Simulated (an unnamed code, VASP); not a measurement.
# Two plane-wave programs on Si3Ge2

The input INCAR:

```
SYSTEM = Si3Ge2
  PREC = Accurate
  ENCUT = 600
  EDIFF = 1E-6
  ISMEAR = 0
  SIGMA = 0.1
  LREAL = .False.
  LASPH = .True.
  NELM = 60
  ALGO = Normal
  ISIF = 3
  LWAVE = .False.
  LCHARG = .False.
  GGA = PE
  IBRION = 2
  NSW = 90
  EDIFFG = -0.04
```

KPOINTS

```
regular mesh
0
Gamma
  6 6 2
  0 0 0
```

Contents of POSCAR:

```
Si3Ge2
1.0
    2.7455673400      0.0000000000      0.0000000000
   -1.3727836700      2.3777310700      0.0000000000
    0.0000000000      0.0000000000     12.8912367000
Si Ge
3 2
Direct
    0.0000000000      0.0000000000      0.8000000000
    0.0000000000      0.0000000000      0.0000000000
    0.0000000000      0.0000000000      0.2000000000
    0.0000000000      0.0000000000      0.4000000000
    0.0000000000      0.0000000000      0.6000000000
```

Input for the unnamed code:

```yaml
crystal:
  lattice:
    - [2.74556734, 0.0, 0.0]
    - [-1.37278367, 2.37773107, 0.0]
    - [0.0, 0.0, 12.8912367]
  atoms:
    - { symbol: Si, position: [0.0, 0.0, 0.8] }
    - { symbol: Si, position: [0.0, 0.0, 0.0] }
    - { symbol: Si, position: [0.0, 0.0, 0.2] }
    - { symbol: Ge, position: [0.0, 0.0, 0.4] }
    - { symbol: Ge, position: [0.0, 0.0, 0.6] }
basis:
  ecutwfc: 420
kpoints:
  mp_grid: { grid: [6, 6, 2] }
hamiltonian:
  xc: pbe
scf:
  occupations: { method: gaussian, width: 0.1 }
  lower_state_search: "off"
output:
  forces: true
  stress: true
  eigenvalues: true
relax:
  adjacent_minimum: "off"
  f_tol: 0.04
  max_steps: 70
  cell: { stress_tol: 0.4 }
```

Alike in both runs: task relaxation of cell and atoms; functional PBE; k mesh 6 × 6 × 2; occupations gaussian, width 0.1 eV; no spin polarisation.

|  | VASP | unnamed code |
| --- | --- | --- |
| version | VASP 6.6.1 | unnamed code |
| potentials or method | VASP PAW PBE potentials, release 64 (Si, Ge_d), cutoff 600 eV | scalar-relativistic, plane waves, PAW |
| valence electrons in the cell | 40 | 40 |

```tsv
	VASP	unnamed code	unnamed code less VASP
gap on the k mesh at the Fermi level, each at its own relaxed structure (eV)	none	none	-
relaxed volume (Å³/atom)	17.29	17.17	-0.119
relaxed cell length with the largest relative difference (Å)	13.543	13.441	-0.1023
```

A gap of «none» marks a metal or a gap that the smearing closes.

The k mesh is coarse, so the values compare programs but aren't converged. Noted on VASP's run: too few bands were computed for a metal, which may touch its energy and stress.

Run times:

- unnamed code: 8.2 s of wall time on 1 thread of an AMD EPYC 7R43 (Zen 3), started by `dft run input.yaml --threads 1 --pin off --max-ram 2560MiB --backend cpu --events-out ev --progress --plain --runs-dir out`.

Each time is that of a single run on a host shared with other jobs, which can slow it. The unnamed code's time covers its whole relaxation, of 5 steps. The unnamed code was a development build. These times show the scale of the cost.

A second look at the settings:

The output of the VASP run above holds a warning:

```
Your highest band is occupied at some k-points! Unless you are
performing a calculation for an insulator or semiconductor, without
unoccupied bands, you have included TOO FEW BANDS!! Please increase
the parameter NBANDS in file INCAR to ensure that the highest band
is unoccupied at all k-points. It is always recommended to include
a few unoccupied bands to accelerate the convergence of
molecular-dynamics runs (even for insulators or semiconductors),
since the presence of unoccupied bands improves wavefunction
prediction and helps to suppress 'band-crossings'.
```

With 24 bands the highest one wasn't always empty. A run without an empty band can't tell whether further states should be occupied, and if they should, its results are off.

The run was repeated with this line in the INCAR, all else as before:

```
NBANDS = 34
```

The warning no longer appears.

|  | first run | second run |
| --- | --- | --- |
| energy per atom, σ → 0 (eV) | -4.6903 | -4.7294 |
| relaxed volume per atom (Å³) | 17.29 | 17.15 |
| relaxed length of the third cell vector (Å) | 13.543 | 13.439 |

With the change the energy per atom falls by 0.0391 eV. As far as this setting goes, the second run's values are the better ones. But the second run ends far from its input cell, whose plane waves it kept, so it should be relaxed again from there. The other settings and the input cell are as before, and weren't tested.

Both runs used VASP 6.6.1, the later one in a build with local bug fixes that don't change this comparison.
